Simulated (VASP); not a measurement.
# TeI6 (Pm-3m) in VASP: further runs

Runs on TeI6. Level: PBE. Tasks: single point, relaxation of cell and atoms.

All numbers are computed with VASP 6.6.1; they aren't measurements. Logs are shortened: lines on timing, memory, paths and dates and some standing lists are left out, and cuts for length are marked.

## Step 1: The cell of the first run

Symmetry: Pm-3m, No. 221, cubic system. Conventional cell: a = 6.675 Å, b = 6.675 Å, c = 6.675 Å, α = 90.00°, β = 90.00°, γ = 90.00°. Within 4.4 Å of Te (site symmetry m-3m) lie 6 I at 3.34 Å. I (site symmetry 4/mmm) has 2 Te at 3.34 Å and 4 I at 3.34 Å within 4.4 Å. Within 4.4 Å of I (site symmetry 4/mmm) lie 4 I at 3.34 Å.

The cell was generated, and may not be a known phase.

## Step 2: Single point, PBE

INCAR

```
  PREC = Accurate
  ENCUT = 520
  EDIFF = 1E-7
  ISMEAR = 0
  SIGMA = 0.1
  LREAL = F
  LASPH = T
  NELM = 100
  ALGO = Normal
  ISIF = 2
  LWAVE = F
  LCHARG = F
  GGA = PE
  NBANDS = 33
```

KPOINTS

```
Automatic mesh
0
Gamma
  4 4 4
```

POSCAR

```
TeI6
1.0
    6.6751342732      0.0000000000      0.0000000000
    0.0000000000      6.6751342732      0.0000000000
    0.0000000000      0.0000000000      6.6751342732
Te I
1 6
Direct
    0.5000000000      0.5000000000      0.5000000000
    0.0000000000      0.5000000000      0.5000000000
    0.5000000000      0.0000000000      0.5000000000
    0.5000000000      0.5000000000      0.0000000000
    0.5000000000      0.0000000000      0.0000000000
    0.0000000000      0.5000000000      0.0000000000
    0.0000000000      0.0000000000      0.5000000000
```

Potentials or basis: VASP PAW PBE potentials, release 64 (Te, I).

Run with:

```sh
> cat potpaw_PBE.64/Te/POTCAR potpaw_PBE.64/I/POTCAR > POTCAR
> mpirun -np 1 vasp_std > vasp.out
```

OUTCAR:

```text
PREC = Accurate
   ENCUT = 520
   EDIFF = 1E-7
   ISMEAR = 0
   LREAL = F
   LASPH = T
   NELM = 100
   ISIF = 2
   GGA = PE

 ion  position               nearest neighbor table
   1  0.500  0.500  0.500-   2 3.34   3 3.34   4 3.34   4 3.34   3 3.34   2 3.34
   2  0.000  0.500  0.500-   1 3.34   6 3.34   7 3.34   6 3.34   7 3.34   1 3.34
   3  0.500  0.000  0.500-   1 3.34   5 3.34   7 3.34   5 3.34   1 3.34   7 3.34
   4  0.500  0.500  0.000-   1 3.34   5 3.34   6 3.34   1 3.34   5 3.34   6 3.34
   5  0.500  0.000  0.000-   3 3.34   4 3.34   3 3.34   4 3.34
   6  0.000  0.500  0.000-   2 3.34   4 3.34   2 3.34   4 3.34
   7  0.000  0.000  0.500-   2 3.34   3 3.34   2 3.34   3 3.34

  LATTYP: Found a simple cubic cell.
 ALAT       =     6.6751342732

  Lattice vectors:

 A1 = (   6.6751342732,   0.0000000000,   0.0000000000)
 A2 = (   0.0000000000,   6.6751342732,   0.0000000000)
 A3 = (   0.0000000000,   0.0000000000,   6.6751342732)

Analysis of symmetry for initial positions (statically):
=====================================================================
 Subroutine PRICEL returns:
 Original cell was already a primitive cell.

 Routine SETGRP: Setting up the symmetry group for a
 simple cubic supercell.

 Subroutine GETGRP returns: Found 48 space group operations
 (whereof 48 operations were pure point group operations)
 out of a pool of 48 trial point group operations.

The static configuration has the point symmetry O_h .

Analysis of symmetry for dynamics (positions and initial velocities):
=====================================================================
 Subroutine PRICEL returns:
 Original cell was already a primitive cell.

 Routine SETGRP: Setting up the symmetry group for a
 simple cubic supercell.

 Subroutine GETGRP returns: Found 48 space group operations
 (whereof 48 operations were pure point group operations)
 out of a pool of 48 trial point group operations.

The dynamic configuration has the point symmetry O_h .

 Subroutine INISYM returns: Found 48 space group operations
 (whereof 48 operations are pure point group operations),
 and found     1 'primitive' translations

----------------------------------------------------------------------------------------

                                     Primitive cell

  volume of cell :     297.4267

  direct lattice vectors                    reciprocal lattice vectors
     6.675134273  0.000000000  0.000000000     0.149809721  0.000000000  0.000000000
[... 87 lines left out ...]
   ISIF   =      2    stress and relaxation
   ISYM   =      2    0-nonsym 1-usesym 2-fastsym
   POTIM  = 0.5000    time-step for ionic-motion
   TEBEG  =    0.0;   TEEND  =   0.0 temperature during run
   PSTRESS=    0.0 pullay stress
   NELECT =      48.0000    total number of electrons
   NUPDOWN=      -1.0000    fix difference up-down
   EMIN   =  10.00;   EMAX   =-10.00  energy-range for DOS
   EFERMI =   0.00;   METHOD = LEGACY
   ISMEAR =     0;   SIGMA  =   0.10  broadening in eV -4-tet -1-fermi 0-gaus
   EFERMI_NEDOS =   21; number of points for ismear=-14 and -15
   IALGO  =     38    algorithm
   IMIX   =      4    mixing-type and parameters
     AMIX     =   0.40;   BMIX     =  1.00
     AMIX_MAG =   1.60;   BMIX_MAG =  1.00
  volume/ion in A,a.u.               =      42.49       286.73
  Fermi-wavevector in a.u.,A,eV,Ry     =   0.891310  1.684331 10.808914  0.794433
  Thomas-Fermi vector in A             =   2.013113
   LORBIT       =      0    0 simple, 1 ext, 2 COOP (PROOUT), +10 PAW based schemes
   GGA     = PE    functional components
   LHFCALC =     F    Hartree Fock is set to
   AEXX    =    0.0000 exact exchange contribution
   IVDW    =     0    specifies the selected vdW correction
   LEPSILON=     F    determine dielectric tensor
   LRPA    =     F    only Hartree local field effects (RPA)
 non-spin polarized calculation
 Gauss-broadening in eV      SIGMA  =   0.10
  energy-cutoff  :      520.00
  volume of cell :      297.43
 maximum number of plane-waves:      8121
 NGX is ok and might be reduce to    50

 number of electron      48.0000012 magnetization

 Free energy of the ion-electron system (eV)
  ---------------------------------------------------
  ext. energy  EPLUGINS =         0.00000000
  ---------------------------------------------------
  free energy    TOTEN  =       -10.42030547 eV

  energy without entropy =      -10.36705722  energy(sigma->0) =      -10.39368135

 E-fermi :   2.9963     XC(G=0):  -7.9969

 val. band max:        2.9724399713   @ k =   0.2500   0.0000   0.0000
 cond. band min:       3.1000116336   @ k =   0.5000   0.5000   0.2500
 fundamental gap:      0.1275716623
 Fermi energy:         2.9963035023

 k-point     1 :       0.0000    0.0000    0.0000
  band No.  band energies     occupation
      1     -10.6354      2.00000
      2      -9.9172      2.00000
      3      -9.9172      2.00000
      4      -8.5348      2.00000
      5      -8.5348      2.00000
      6      -8.4276      2.00000
[... 349 lines left out ...]
     32      10.5876      0.00000
     33      10.6738      0.00000

------------------------ aborting loop because EDIFF is reached ----------------------------------------

  FORCE on cell =-STRESS in cart. coord.  units (eV):
  Direction    XX          YY          ZZ          XY          YZ          ZX
  --------------------------------------------------------------------------------------
  -------------------------------------------------------------------------------------
  Total       -0.3485288     -0.3485288     -0.3485288      0.0000000     -0.0000000     -0.0000000
  in kB       -1.8774539     -1.8774539     -1.8774539      0.0000000     -0.0000000     -0.0000000
  external PRESSURE =      -1.8774539 kB  Pullay stress =       0.0000000 kB

 VOLUME and BASIS-vectors are now :
 -----------------------------------------------------------------------------
  energy-cutoff  :      520.00
  volume of cell :      297.43
      direct lattice vectors                 reciprocal lattice vectors
     6.675134273  0.000000000  0.000000000     0.149809721  0.000000000  0.000000000
     0.000000000  6.675134273  0.000000000     0.000000000  0.149809721  0.000000000
     0.000000000  0.000000000  6.675134273     0.000000000  0.000000000  0.149809721

 POSITION                                       TOTAL-FORCE (eV/Angst)
 -----------------------------------------------------------------------------------
      3.33757      3.33757      3.33757         0.000000      0.000000      0.000000
      0.00000      3.33757      3.33757         0.000000      0.000000      0.000000
      3.33757      0.00000      3.33757         0.000000      0.000000      0.000000
      3.33757      3.33757      0.00000         0.000000      0.000000      0.000000
      3.33757      0.00000      0.00000         0.000000      0.000000      0.000000
      0.00000      3.33757      0.00000         0.000000      0.000000      0.000000
      0.00000      0.00000      3.33757         0.000000      0.000000      0.000000
 -----------------------------------------------------------------------------------
    total drift:                                0.000000      0.000000      0.000000

  FREE ENERGIE OF THE ION-ELECTRON SYSTEM (eV)
  ---------------------------------------------------
  free  energy   TOTEN  =       -10.4203054699 eV

  energy  without entropy=      -10.3670572245  energy(sigma->0) =      -10.39368135
```

stdout:

```text
POSCAR found type information on POSCAR TeI
 POSCAR found :  2 types and       7 ions
 scaLAPACK will be used
 LDA part: xc-table for (Slater+PW92), standard interpolation
 POSCAR, INCAR and KPOINTS ok, starting setup
 FFT: planning ... GRIDC
 FFT: planning ... GRID_SOFT
 FFT: planning ... GRID
 WAVECAR not read
 entering main loop
```

Wall time 2.4 min (1 thread of Intel Xeon 6975P-C (Granite Rapids), shared host); peak memory 0.37 GiB.

Results:

```yaml
Free_energy: -10.4203 eV
Pressure: -0.2 GPa
Band_gap_on_the_k_mesh: zero (bands 24 and 25 overlap by 2.52 eV)
```

Levels at points of the mesh, in eV from the Fermi level:
```tsv
k point	band 22	band 23	band 24	band 25	band 26	band 27
(0.00, 0.00, 0.00)	0.57	1.02	1.02	1.02	1.79	1.79
(0.50, 0.00, 0.00)	-0.72	0.71	0.71	0.97	0.97	1.60
(0.50, 0.50, 0.00)	-1.36	-1.17	-1.17	-0.73	0.95	0.95
(0.50, 0.50, 0.50)	-1.75	-1.75	-1.50	-1.50	-1.50	-0.93
```

Caveat: spin-orbit coupling is left out, which moves the levels of the heavy elements.

## Step 3: Relaxation of cell and atoms, PBE

This run uses another cell than the first one, of 43.78 Å³/atom.

INCAR

```
  PREC = Accurate
  ENCUT = 600
  EDIFF = 1E-6
  ISMEAR = 0
  SIGMA = 0.1
  LREAL = F
  LASPH = T
  NELM = 100
  ALGO = Normal
  ISIF = 3
  LWAVE = F
  LCHARG = F
  GGA = PE
  IBRION = 2
  NSW = 90
  EDIFFG = -0.04
```

KPOINTS is that of step 2.

POSCAR, as its differences from that of step 2:

```diff
@@ -2,5 +2,5 @@
 1.0
-    6.6751342732      0.0000000000      0.0000000000
-    0.0000000000      6.6751342732      0.0000000000
-    0.0000000000      0.0000000000      6.6751342732
+    6.7419906700      0.0000000000      0.0000000000
+    0.0000000000      6.7419906700      0.0000000000
+    0.0000000000      0.0000000000      6.7419906700
 Te I
```

Potentials or basis: VASP PAW PBE potentials, release 64 (Te, I).

Run with:

```sh
> cat potpaw_PBE.64/Te/POTCAR potpaw_PBE.64/I/POTCAR > POTCAR
> mpirun -np 1 vasp_std > vasp.out
```

OUTCAR:

```text
PREC = Accurate
   ENCUT = 600
   EDIFF = 1E-6
   ISMEAR = 0
   LREAL = F
   LASPH = T
   NELM = 100
   ISIF = 3
   GGA = PE
   IBRION = 2
   NSW = 90
   EDIFFG = -0.04

 ion  position               nearest neighbor table
   1  0.500  0.500  0.500-   2 3.37   3 3.37   4 3.37   4 3.37   3 3.37   2 3.37
   2  0.000  0.500  0.500-   1 3.37   6 3.37   7 3.37   6 3.37   7 3.37   1 3.37
   3  0.500  0.000  0.500-   1 3.37   5 3.37   7 3.37   5 3.37   1 3.37   7 3.37
   4  0.500  0.500  0.000-   1 3.37   5 3.37   6 3.37   1 3.37   5 3.37   6 3.37
   5  0.500  0.000  0.000-   3 3.37   4 3.37   3 3.37   4 3.37
   6  0.000  0.500  0.000-   2 3.37   4 3.37   2 3.37   4 3.37
   7  0.000  0.000  0.500-   2 3.37   3 3.37   2 3.37   3 3.37

  LATTYP: Found a simple cubic cell.
 ALAT       =     6.7419906700

  Lattice vectors:

 A1 = (   6.7419906700,   0.0000000000,   0.0000000000)
 A2 = (   0.0000000000,   6.7419906700,   0.0000000000)
 A3 = (   0.0000000000,   0.0000000000,   6.7419906700)

[... 225 lines left out ...]
 cond. band min:       3.1389773051   @ k =   0.5000   0.5000   0.2500
 fundamental gap:      0.1280039970
 Fermi energy:         3.0344089149

 k-point     1 :       0.0000    0.0000    0.0000
  band No.  band energies     occupation
      1     -10.6175      2.00000
      2      -9.8926      2.00000
      3      -9.8926      2.00000
      4      -8.5034      2.00000
      5      -8.5034      2.00000
      6      -8.3972      2.00000
[... 299 lines left out ...]
     27       2.0997      2.00000
     28       2.0997      2.00000

------------------------ aborting loop because EDIFF is reached ----------------------------------------

  FORCE on cell =-STRESS in cart. coord.  units (eV):
  Direction    XX          YY          ZZ          XY          YZ          ZX
  --------------------------------------------------------------------------------------
  -------------------------------------------------------------------------------------
  Total       -0.1987865     -0.1987865     -0.1987865      0.0000000      0.0000000      0.0000000
  in kB       -1.0745244     -1.0745244     -1.0745244      0.0000000      0.0000000      0.0000000
  external PRESSURE =      -1.0745244 kB  Pullay stress =       0.0000000 kB

 VOLUME and BASIS-vectors are now :
 -----------------------------------------------------------------------------
  energy-cutoff  :      600.00
  volume of cell :      296.40
      direct lattice vectors                 reciprocal lattice vectors
     6.667459689  0.000000000  0.000000000     0.149982159 -0.000000000 -0.000000000
     0.000000000  6.667459689 -0.000000000    -0.000000000  0.149982159  0.000000000
     0.000000000 -0.000000000  6.667459689    -0.000000000  0.000000000  0.149982159

 POSITION                                       TOTAL-FORCE (eV/Angst)
 -----------------------------------------------------------------------------------
      3.33373      3.33373      3.33373        -0.000000      0.000000      0.000000
      0.00000      3.33373      3.33373        -0.000000      0.000000      0.000000
      3.33373     -0.00000      3.33373         0.000000      0.000000      0.000000
      3.33373      3.33373     -0.00000         0.000000     -0.000000      0.000000
      3.33373      0.00000      0.00000         0.000000     -0.000000      0.000000
      0.00000      3.33373     -0.00000         0.000000     -0.000000      0.000000
      0.00000     -0.00000      3.33373         0.000000     -0.000000      0.000000
 -----------------------------------------------------------------------------------
    total drift:                               -0.000000     -0.000000      0.000000

  FREE ENERGIE OF THE ION-ELECTRON SYSTEM (eV)
  ---------------------------------------------------
  free  energy   TOTEN  =       -10.4214316922 eV

  energy  without entropy=      -10.3683398105  energy(sigma->0) =      -10.39488575

 reached required accuracy - stopping structural energy minimisation
```

OSZICAR:

```text
N       E                     dE             d eps       ncg     rms          rms(c)
DAV:   1     0.332162503044E+03    0.33216E+03   -0.19325E+04   560   0.154E+03
DAV:   2     0.213546030006E+02   -0.31081E+03   -0.30333E+03   796   0.213E+02
DAV:   3    -0.979513893881E+01   -0.31150E+02   -0.30449E+02   640   0.766E+01
[... 20 lines left out ...]
DAV:   7    -0.104214186392E+02    0.27561E-04   -0.18242E-04   688   0.569E-02    0.750E-02
DAV:   8    -0.104214222154E+02   -0.35762E-05   -0.46767E-06   512   0.117E-02    0.416E-02
DAV:   9    -0.104214296212E+02   -0.74058E-05   -0.40652E-06   428   0.103E-02    0.881E-03
DAV:  10    -0.104214321660E+02   -0.25448E-05   -0.17751E-06   368   0.685E-03    0.744E-03
DAV:  11    -0.104214316922E+02    0.47379E-06   -0.27462E-07   280   0.277E-03
   2 F= -.10421432E+02 E0= -.10394886E+02  d E =-.304982E-01
```

CONTCAR:

```text
TeI6
   1.00000000000000
     6.6674596891400650    0.0000000000000000    0.0000000000000000
     0.0000000000000000    6.6674596891400650   -0.0000000000000000
     0.0000000000000000   -0.0000000000000000    6.6674596891400650
  Te              I
     1     6
Direct
     0.5000000000000000    0.5000000000000000    0.5000000000000000
     0.0000000000000000    0.5000000000000000    0.5000000000000000
     0.5000000000000000    0.0000000000000000    0.5000000000000000
     0.5000000000000000    0.5000000000000000    0.0000000000000000
     0.5000000000000000    0.0000000000000000    0.0000000000000000
     0.0000000000000000    0.5000000000000000    0.0000000000000000
     0.0000000000000000    0.0000000000000000    0.5000000000000000

  0.00000000E+00  0.00000000E+00  0.00000000E+00
  0.00000000E+00  0.00000000E+00  0.00000000E+00
  0.00000000E+00  0.00000000E+00  0.00000000E+00
  0.00000000E+00  0.00000000E+00  0.00000000E+00
  0.00000000E+00  0.00000000E+00  0.00000000E+00
  0.00000000E+00  0.00000000E+00  0.00000000E+00
  0.00000000E+00  0.00000000E+00  0.00000000E+00
```

Wall time 5 min (1 thread of Intel Xeon 6975P-C (Granite Rapids), shared host); peak memory 0.44 GiB.

Results:

| Quantity | Value |
| --- | --- |
| Free energy | -10.4214 eV |
| Relaxed volume | 42.34 Å³/atom |
| Relaxed cell | a = 6.667 Å, b = 6.667 Å, c = 6.667 Å, α = 90.00°, β = 90.00°, γ = 90.00° |
| Space group after relaxing (to 0.1 Å) | Pm-3m (No. 221) |
| Energy gained by relaxing | 4.4 meV/atom |
| Ionic steps | 2 |
| Pressure after relaxing | -0.1 GPa |

The path:
| step | energy change (eV) | largest force (eV/Å) | pressure (GPa) | volume (Å³) |
| --- | --- | --- | --- | --- |
| 1 | 0.0000 | 0.0000 | -0.84 | 306.45 |
| 2 | -0.0305 | 0.0000 | -0.11 | 296.40 |

Final structure:
```xyz
7
Lattice="6.6675 0.0000 0.0000 0.0000 6.6675 0.0000 0.0000 0.0000 6.6675" Properties=species:S:1:pos:R:3 pbc="T T T"
Te    3.3337    3.3337    3.3337
I     0.0000    3.3337    3.3337
I     3.3337    0.0000    3.3337
I     3.3337    3.3337    0.0000
I     3.3337    0.0000    0.0000
I     0.0000    3.3337    0.0000
I     0.0000    0.0000    3.3337
```

Caveat: the highest band isn't always empty, so the run may have too few bands; spin-orbit coupling is left out, which moves the levels of the heavy elements.

The gap in the log of VASP goes by the Fermi energy; the results here count the filled bands.

Follow-up:

There is a warning in the output of one of the VASP runs behind these results (TeI6, PBE, 4×4×4 mesh):

```
Your highest band is occupied at some k-points! Unless you are
performing a calculation for an insulator or semiconductor, without
unoccupied bands, you have included TOO FEW BANDS!! Please increase
the parameter NBANDS in file INCAR to ensure that the highest band
is unoccupied at all k-points. It is always recommended to include
a few unoccupied bands to accelerate the convergence of
molecular-dynamics runs (even for insulators or semiconductors),
since the presence of unoccupied bands improves wavefunction
prediction and helps to suppress 'band-crossings'.
```

With 28 bands the highest one wasn't always empty. A run without an empty band can't tell whether further states should be occupied, and if they should, its results are off.

The run was repeated with this line in the INCAR, and nothing else changed:

```
NBANDS = 40
```

The warning no longer appears.

|  | first run | second run |
| --- | --- | --- |
| energy per atom, σ → 0 (eV) | -1.4850 | -1.4850 |
| relaxed volume per atom (Å³) | 42.34 | 42.34 |
| relaxed length of the first cell vector (Å) | 6.667 | 6.667 |

Here the values hardly move, which could only be known by checking.

Both runs used VASP 6.6.1, the later one in a build with local bug fixes. The second took 159 s on one core of an Intel Xeon 6975P-C, on a shared host.
